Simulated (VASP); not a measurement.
# Si3Ge: relaxation of cell and atoms with PBE

Crystal: Si3Ge.

```
CELL_PARAMETERS angstrom
2.74023 0.00000 0.00000
-1.37012 2.37311 0.00000
0.00000 0.00000 8.98368
ATOMIC_POSITIONS crystal
Si 0.66667 0.33333 0.50000
Si 0.33333 0.66667 0.25407
Si 0.33333 0.66667 0.74593
Ge 0.66667 0.33333 0.00000
```

The cell was built by a generator and needn't be a form met in nature.

* Program: VASP 6.6.1
* Task: relaxation of cell and atoms
* Functional: PBE
* Potentials or basis: VASP PAW PBE potentials, release 64 (Si, Ge_d)
* Cutoff: 520 eV
* k mesh: 9 × 9 × 3
* Occupations: gaussian, width 0.15 eV
* Spin: no spin polarisation
* Further INCAR settings: PREC = Normal; ALGO = Fast; EDIFF = 0.0001; IBRION = 2; EDIFFG = -0.08; NSW = 24; ISIF = 3

| Item | Value |
| --- | --- |
| Relaxed volume | 15.88 Å³/atom |
| Relaxed cell | a = 2.780 Å, b = 2.780 Å, c = 9.489 Å, α = 90.00°, β = 90.00°, γ = 120.00° |
| Space group after relaxing (to 0.05 Å) | P-6m2 (No. 187) |
| Energy gained by relaxing | 38.0 meV/atom |
| Ionic steps | 10 |
| Pressure after relaxing | -0.6 GPa |
| Largest force after relaxing | 0.066 eV/Å |

Forces on the atoms (eV/Å):
```
Si   0.000  0.000  0.000
Si   0.000  0.000  0.066
Si   0.000  0.000 -0.066
Ge   0.000  0.000  0.000
```

The path:
```tsv
step	energy change (eV)	largest force (eV/Å)	pressure (GPa)	volume (Å³)
1	0.0000	0.3956	7.46	58.42
2	-0.1275	0.2749	-1.57	64.34
3	-0.1305	0.2833	0.20	63.36
4	-0.1303	0.2794	-2.24	63.76
5	-0.1306	0.2809	0.28	63.49
6	-0.1305	0.2804	-1.16	63.62
7	-0.1405	0.2321	-0.17	63.32
8	-0.1436	0.2064	0.46	63.09
9	-0.1506	0.1076	-0.89	63.38
10	-0.1519	0.0663	-0.62	63.50
```

Final structure:
```
CELL_PARAMETERS angstrom
2.77984 0.00000 0.00000
-1.38992 2.40741 0.00000
0.00000 0.00000 9.48928
ATOMIC_POSITIONS crystal
Si 0.66667 0.33333 0.50000
Si 0.33333 0.66667 0.26185
Si 0.33333 0.66667 0.73815
Ge 0.66667 0.33333 0.00000
```

Levels at points of the mesh, in eV from the Fermi level:
| k point | band 10 | band 11 | band 12 | band 13 | band 14 | band 15 | band 16 | band 17 |
| --- | --- | --- | --- | --- | --- | --- | --- | --- |
| (0.00, 0.00, 0.00) | -6.64 | 0.36 | 0.51 | 7.97 | 7.97 | 9.15 | 9.15 | 9.39 |

Run time: 28 s on 1 thread of Intel(R) Xeon(R) 6975P-C (Granite Rapids), with other jobs on the host, peak memory 0.15 GiB.

Caveat: the bands computed are all filled at some k points, so no gap is given; the relaxation stopped at a loose force limit of 0.08 eV/Å, so its end isn't a converged minimum.

The calculation was launched with:

```sh
cat potpaw_PBE.64/Si/POTCAR potpaw_PBE.64/Ge_d/POTCAR > POTCAR
mpirun -np 1 vasp_std > vasp.out
```

Checking the settings:

There is a warning in the output of the VASP run above:

```
Your highest band is occupied at some k-points! Unless you are
performing a calculation for an insulator or semiconductor, without
unoccupied bands, you have included TOO FEW BANDS!! Please increase
the parameter NBANDS in file INCAR to ensure that the highest band
is unoccupied at all k-points. It is always recommended to include
a few unoccupied bands to accelerate the convergence of
molecular-dynamics runs (even for insulators or semiconductors),
since the presence of unoccupied bands improves wavefunction
prediction and helps to suppress 'band-crossings'.
```

With 17 bands the highest one wasn't always empty. A run without an empty band can't tell whether further states should be occupied, and if they should, its results are off.

So the calculation was run again with this line in the INCAR, all else as before:

```
NBANDS = 24
```

The warning no longer appears.

|  | first run | second run |
| --- | --- | --- |
| relaxed volume per atom (Å³) | 15.88 | 15.74 |
| relaxed length of the first cell vector (Å) | 2.780 | 2.777 |
| relaxed length of the third cell vector (Å) | 9.489 | 9.429 |

The relaxed cell differs a little between the runs, which may also reflect where each relaxation stopped.

Both runs used VASP 6.6.1, the later one in a build with local bug fixes that don't change this comparison. The second took 35 s on one core of an Intel Xeon 6975P-C, on a shared host.
